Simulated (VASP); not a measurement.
Wanted: the native input for a VASP 6.6.1 run.

| Quantity | Value |
| --- | --- |
| Task | single point |
| Functional | PBE |
| Potentials or basis | VASP PAW PBE potentials, release 64 (Be, Cd, O) |
| Cutoff | 520 eV |
| k mesh | 6 × 6 × 2 |
| Occupations | gaussian, width 0.05 eV |
| Spin | no spin polarisation |
| Further INCAR settings | PREC = Normal; LREAL = Auto; ALGO = Fast; EDIFF = 1e-05; NBANDS = 31 |

The structure of Be3CdO4 lies in POSCAR:

```
Be3CdO4
1.0
    2.8606800000      0.0000000000      0.0000000000
    0.0000000000      2.8606800000      0.0000000000
    0.0000000000      0.0000000000      8.7196100000
Be Cd O
3 1 4
Direct
    0.5000000000      0.5000000000      0.7085500000
    0.0000000000      0.0000000000      0.5000000000
    0.5000000000      0.5000000000      0.2914500000
    0.0000000000      0.0000000000      0.0000000000
    0.0000000000      0.5000000000      0.6038520000
    0.5000000000      0.0000000000      0.8096300000
    0.5000000000      0.0000000000      0.3961480000
    0.0000000000      0.5000000000      0.1903700000
```

The cell was built by a generator and needn't be a form met in nature.

The input as run:

INCAR

```
PREC     = Normal         # precision mode
ENCUT    = 520            # plane-wave cutoff, eV
EDIFF    = 1E-5           # SCF threshold, eV
ISMEAR   = 0              # smearing method
SIGMA    = 0.05           # smearing width, eV
LREAL    = Auto         
LASPH    = True           # aspherical terms in the spheres
NELM     = 80             # most SCF steps
ALGO     = Fast           # electronic algorithm
ISIF     = 2              # what is computed and relaxed
LWAVE    = False          # write WAVECAR
LCHARG   = False          # write CHGCAR
GGA      = PE             # functional
NBANDS   = 31             # bands
```

KPOINTS

```
regular mesh
0
Gamma
  6 6 2
```

Potentials or basis: VASP PAW PBE potentials, release 64 (Be, Cd, O).

Launch:

```sh
$ cat potpaw_PBE.64/Be/POTCAR potpaw_PBE.64/Cd/POTCAR potpaw_PBE.64/O/POTCAR > POTCAR
$ mpirun -np 1 vasp_std > vasp.out
```

Results of the run:

| Property | Result |
| --- | --- |
| Pressure | 0.0 GPa |
| Largest force | 0.011 eV/Å |
| Band gap on the k mesh | 1.76 eV, direct |

Run time: 16 s on 1 thread of Intel(R) Xeon(R) Platinum 8488C (Sapphire Rapids) (shared host), peak memory 0.15 GiB.

Follow-up:

The output of the VASP run above holds a warning:

```
You have a (more or less) 'small supercell' and for smaller cells
it is recommended to use the reciprocal-space projection scheme!
The real-space optimization is not efficient for small cells and it
is also less accurate ...
Therefore, set LREAL=.FALSE. in the INCAR file.
```

LREAL = Auto evaluates the projectors on a real-space grid. That approximation is meant to save time in large cells, and LREAL = .FALSE. avoids its error.

The run was repeated with this line in the INCAR, all else as before:

```
LREAL = .FALSE.
```

The warning no longer appears.

|  | first run | second run |
| --- | --- | --- |
| gap on the k mesh (eV) | 1.76 | 1.76 |
| largest force on an atom (eV/Å) | 0.011 | 0.005 |

Here the changes are small in absolute terms, which could only be known by checking.

Both runs used VASP 6.6.1, the later one in a build with local bug fixes. The second took 16 s on one core of an Intel Xeon 6975P-C, on a shared host.
